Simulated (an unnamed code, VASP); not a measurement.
# Cross-check of SiTe2 between VASP and the unnamed code, part 2 of 2

Wanted: the spread between two codes on one cell, functional and k mesh. Of the first pair: The structure shown is the end of the unnamed-code relaxation below.

VASP 6.6.1 and the unnamed code.

So far. Step 3 (VASP: single point, LDA): The run ends at a pressure of 0.03 GPa, with forces up to 0.037 eV/Å.

### Step 6. VASP: zone-centre phonons, LDA

Level of this step: LDA; plane waves and PAW (Si, Te) (VASP).

Second derivatives magnify differences that forces hide, and they need a tight electronic threshold.

Input file INCAR:

```
SYSTEM = SiTe2
PREC = Accurate
ENCUT = 500
EDIFF = 1E-08
NELM = 120
ISMEAR = 1
SIGMA = 0.2
LREAL = .FALSE.
ALGO = Normal
GGA = PW92
NBANDS = 14
LORBIT = 11
LWAVE = .FALSE.
LCHARG = .FALSE.
ISIF = 2
LDIPOL = .TRUE.
IDIPOL = 3
DIPOL = 0.5 0.5 0.329
LVHAR = .TRUE.
IBRION = 8
LASPH = .TRUE.
GGA_COMPAT = .FALSE.
NELMDL = -8
KPAR = 2
```

Input file POSCAR:

```
SiTe2
1.0
    3.7141666697      0.0000000000      0.0000000000
   -1.8570833348      3.2165626898      0.0000000000
    0.0000000000      0.0000000000     30.4240000000
Si Te
1 2
Direct
    0.0000000000      0.0000000000      0.3286878780
    0.3333333333      0.6666666667      0.3816225242
    0.6666666667      0.3333333333      0.2757532318
```

Input file KPOINTS:

```
Automatic mesh
0
Gamma
18 18 1
0 0 0
```

Potentials, in the order of the species: Si and Te (LDA family, release 64).

The run is started by

```sh
mpirun -np 2 vasp_std
```

Numbers of over 12 decimals in the logs are rounded to 6 here.

Output:

```text
[banner, memory and clock lines left out]
running    2 mpi-ranks, on    1 nodes
[...]
[... a notice as in an earlier step ...]

 LDA part: xc-table for (Slater(with rela. corr.)+PW92), standard interpolation
 POSCAR, INCAR and KPOINTS ok, starting setup
[...]
entering main loop
       N       E                     dE             d eps       ncg     rms          rms(c)
DAV:   1     0.105695732661E+03    0.10570E+03   -0.42792E+03  1036   0.733E+02
DAV:   2    -0.294117871286E+01   -0.10864E+03   -0.10184E+03  1780   0.125E+02
DAV:   3    -0.131338788924E+02   -0.10193E+02   -0.99887E+01  1402   0.490E+01
DAV:   4    -0.134504589421E+02   -0.31658E+00   -0.31564E+00  1398   0.107E+01
[...]
DAV:  27    -0.133212249799E+02   -0.35120E-07    0.35152E-10   986   0.590E-05    0.408E-05
DAV:  28    -0.133212249916E+02   -0.11679E-07    0.54466E-10   962   0.315E-05    0.302E-05
DAV:  29    -0.133212249948E+02   -0.32779E-08    0.58129E-10   992   0.161E-05
   1 F= -.13321225E+02 E0= -.13321230E+02  d E =0.153881E-04
[...]
RMM:   9    -0.414361710447E-01   -0.24415E-06    0.22398E-08  8379   0.146E-04    0.256E-05
RMM:  10    -0.414361528139E-01    0.18231E-07    0.20801E-08  8623   0.545E-05    0.984E-06
RMM:  11    -0.414361540462E-01   -0.12323E-08   -0.13244E-08  8513   0.181E-05    0.500E-06
 first order change of Fermi-energy   0.19856E-04
 force on displaced ion       2 direction 1 :  -2.706   0.003   0.002
 Linear response progress:
  Degree of freedom:   4/  4
       N       E                     dE             d eps       ncg     rms          rms(c)
RMM:   1    -0.908141192432E-01   -0.90814E-01    0.11087E-01  2961   0.146E+00
RMM:   2    -0.798419728615E-01    0.10972E-01   -0.68447E-03  1850   0.528E-01    0.213E-01
RMM:   3    -0.771217028516E-01    0.27203E-02   -0.75780E-03  2071   0.285E-01    0.173E-01
RMM:   4    -0.751046017223E-01    0.20171E-02   -0.92989E-04  1716   0.122E-01    0.642E-02
[...]
RMM:  22    -0.753756423353E-01   -0.35469E-07   -0.13917E-08  1537   0.368E-06    0.159E-06
RMM:  23    -0.753757311478E-01   -0.88812E-07   -0.29557E-09  1761   0.520E-06    0.720E-07
RMM:  24    -0.753757399392E-01   -0.87914E-08   -0.21699E-09  1355   0.280E-06    0.426E-07
 first order change of Fermi-energy   0.11893E+01
 force on displaced ion       2 direction 3 :   0.000  -0.000 -10.362
 Linear response finished
```

From OUTCAR (step 6):

```text
  Total        0.0708407      0.0708407      0.1113774      0.0000000      0.0000000      0.0000000
  in kB        0.3122651      0.3122651      0.4909509      0.0000000      0.0000000      0.0000000
  external PRESSURE =       0.3718270 kB  Pullay stress =       0.0000000 kB

 POSITION                                       TOTAL-FORCE (eV/Angst)
 -----------------------------------------------------------------------------------
      0.00000      0.00000     10.00000         0.000000      0.000000      0.000000
     -0.00000      2.14438     11.61048        -0.000000     -0.000000      0.035834
      1.85708      1.07219      8.38952         0.000000      0.000000     -0.035834
 -----------------------------------------------------------------------------------
    total drift:                               -0.000000      0.000000      0.000002

[... 1 part as in an earlier step ...]

[... 1 further part left out ...]
```

Energies printed during the response cycles are not total energies of the cell.

### Step 7. The unnamed code: zone-centre phonons, LDA

The same cell, functional (in two slightly different forms), mesh and smearing now go to the unnamed code, which takes its cutoff from its data sets.

The cell is taken from a series of runs on this material, whose earlier steps may have relaxed, scaled, displaced or heated it; both programs get it as it stands.

Input file input.yaml:

```yaml
crystal:
  lattice:
    - [3.7141666697, 0.0, 0.0]
    - [-1.8570833348, 3.2165626898, 0.0]
    - [0.0, 0.0, 30.424]
  atoms:
    - { symbol: Si, position: [0.0, 0.0, 0.328687878] }
    - { symbol: Te, position: [0.3333333333, 0.6666666667, 0.3816225242] }
    - { symbol: Te, position: [0.6666666667, 0.3333333333, 0.2757532318] }
  periodic: [true, true, false]
kpoints:
  mp_grid: { grid: [18, 18, 1] }
hamiltonian:
  xc: lda
  pseudopotentials: { kind: paw, paw: { folder: soft_1 }, xc_functional: pbe }
scf:
  occupations: { method: methfessel_paxton, width: 0.2 }
output:
  eigenvalues: true
phonons:
  method: dfpt
```

The run is started by

```sh
dft run input.yaml --threads 8 --pin off --max-ram 16384MiB --backend cpu --events-out ev --progress --plain --runs-dir out
```

Output:

```text
[...]
ASR residual: 1.295e-4 → 0.000e0 eV/Å²; symmetrization residual: 1.104e-5 eV/Å²
  The last average, over the group as it would stand without the narrowing to the FFT grids, took up to 6.491e-7 eV/Å² of the zone centre's force constants
  ASR residual per site (eV/Å²): 9.24e-6 1.29e-4 1.30e-4
  Γ frequencies (cm⁻¹): 0.00 0.00 0.00 84.23 84.23 148.72 205.39 205.39 302.58
  non-analytic LO–TO correction: not included (Born effective charges unavailable; polar crystals: no LO–TO splitting at Γ)
[key lines of the parts left out:]
SCF converged after 9 iterations
Free energy (F): -14262.968180 eV
Fermi energy:    -4.994594 eV
```

Wall time 74 s (8 threads of Arm Neoverse V1, shared host); peak memory 2.4 GiB.

### Step 8. Comparison

What differs besides the data sets and the points named for the pairs above, as far as they apply: the data sets hold 36 valence electrons in the unnamed code (on its PAW soft_1 files) and 16 in VASP; the cutoff is 420 eV in the unnamed code and 500 eV in VASP. Total energies have different zeros and are not compared.

Both answers:

```csv
quantity,unnamed code,VASP,difference
frequency 1 of the sorted lists (cm⁻¹),0.0,-91.1,+91.1
```

That frequency is where the two lists differ most. Here are all the zone-centre modes by rising frequency (cm⁻¹; imaginary ones negative). Three are rigid translations and should lie at zero:

```csv
program,modes
unnamed code,"0.0, 0.0, 0.0, 84.2, 84.2, 148.7, 205.4, 205.4, 302.6"
VASP,"-91.1, -0.2, -0.2, 84.9, 84.9, 149.6, 208.5, 208.5, 276.2"
```

Not compared: the zone-centre modes one by one (VASP has an acoustic mode far from zero). Where the cell holds vacuum, a pressure given here is an average over it and none of the material.

### Step 9. What came out

```
r.m.s. force difference (single point, LDA)                              : 17 meV/Å
difference in frequency 1 of the sorted lists (zone-centre phonons, LDA) : 91 cm⁻¹
```

In words: The r.m.s. force difference is 17 meV/Å (single point, LDA), beyond the 12 meV/Å picked in this series as the mark of a large difference. The data sets hold unlike numbers of valence electrons (36 in the unnamed code and 16 in VASP), so part of the differences may come from the potentials. For single point, LDA, no further run moves any of the tabulated differences by more than a quarter of its size. What causes the difference of the zone-centre phonons, LDA pair stays open here. Such differences can come from data sets, numerical settings and the points named under the comparisons, not from the functional's error against experiment.

### Rerun: the dipole correction in a response run

The input of VASP's phonon run in step 6 combines linear response (IBRION = 8) with the dipole correction (LDIPOL). VASP doesn't warn of that, but in this version the combination can spoil the modes that move atoms along the normal. The modes show it: a free slab can be moved in any direction at no cost, so three of them must be zero, yet only two lie within 10 cm⁻¹ of zero.

The rerun leaves the dipole correction out. Changes to INCAR:

```diff
-LDIPOL = .TRUE.
-IDIPOL = 3
-DIPOL = 0.5 0.5 0.329
-LVHAR = .TRUE.
-KPAR = 2
+KPAR = 8
```

KPAR shares the k points among the ranks. The runs of the test:

| run | LDIPOL |
| --- | --- |
| first run | on |
| rerun | off |
| finite displacements | on |

The modes in cm⁻¹, with imaginary ones negative and each column sorted, so that a row need not be the same vibration throughout:

| no. | first run | rerun | finite displacements | unnamed code, unchanged |
| --- | --- | --- | --- | --- |
| 1 | -91.1 | -0.2 | -0.1 | 0.0 |
| 2 | -0.2 | -0.2 | 0.0 | 0.0 |
| 3 | -0.2 | 0.0 | 0.0 | 0.0 |
| 4 | 84.9 | 84.9 | 85.0 | 84.2 |
| 5 | 84.9 | 84.9 | 85.0 | 84.2 |
| 6 | 149.6 | 149.6 | 149.6 | 148.7 |
| 7 | 208.5 | 208.5 | 208.4 | 205.4 |
| 8 | 208.5 | 208.5 | 208.4 | 205.4 |
| 9 | 276.2 | 305.4 | 305.7 | 302.6 |

Finite displacements (IBRION = 6) are an independent check, and do work with the dipole correction. Row by row, the rerun and that check differ by at most 0.3 cm⁻¹. The first run was on 2 MPI ranks of Intel Xeon Platinum 8488C (Sapphire Rapids), shared host. The new runs used another build of VASP 6.6.1, on 8 MPI ranks of AMD EPYC (Zen 4) in a virtual machine, shared host.

Row by row, the first run and the rerun differ most at no. 1 (-91.1 against -0.2 cm⁻¹) and no. 9 (276.2 against 305.4 cm⁻¹). Row by row, the rerun and the unnamed code differ by at most 3.2 cm⁻¹. These values supersede the first ones. Other numbers and conclusions above still rest on the first settings, and may be off too.

[Lines on the potential files, build, host, timing and source positions are cut from VASP's logs without a mark.]

[Logs are printed without paths, hosts, clocks, repeated set-up lines and the standing remarks that a program may print on its own settings, such as how far it seeks lower states.]

[Hosts, paths, dates, database ids (printed as entryN), source tags and the programs' standing remarks are cut or masked in the printed files.]

[VASP runs that did not converge can be left out without a line of their own.]
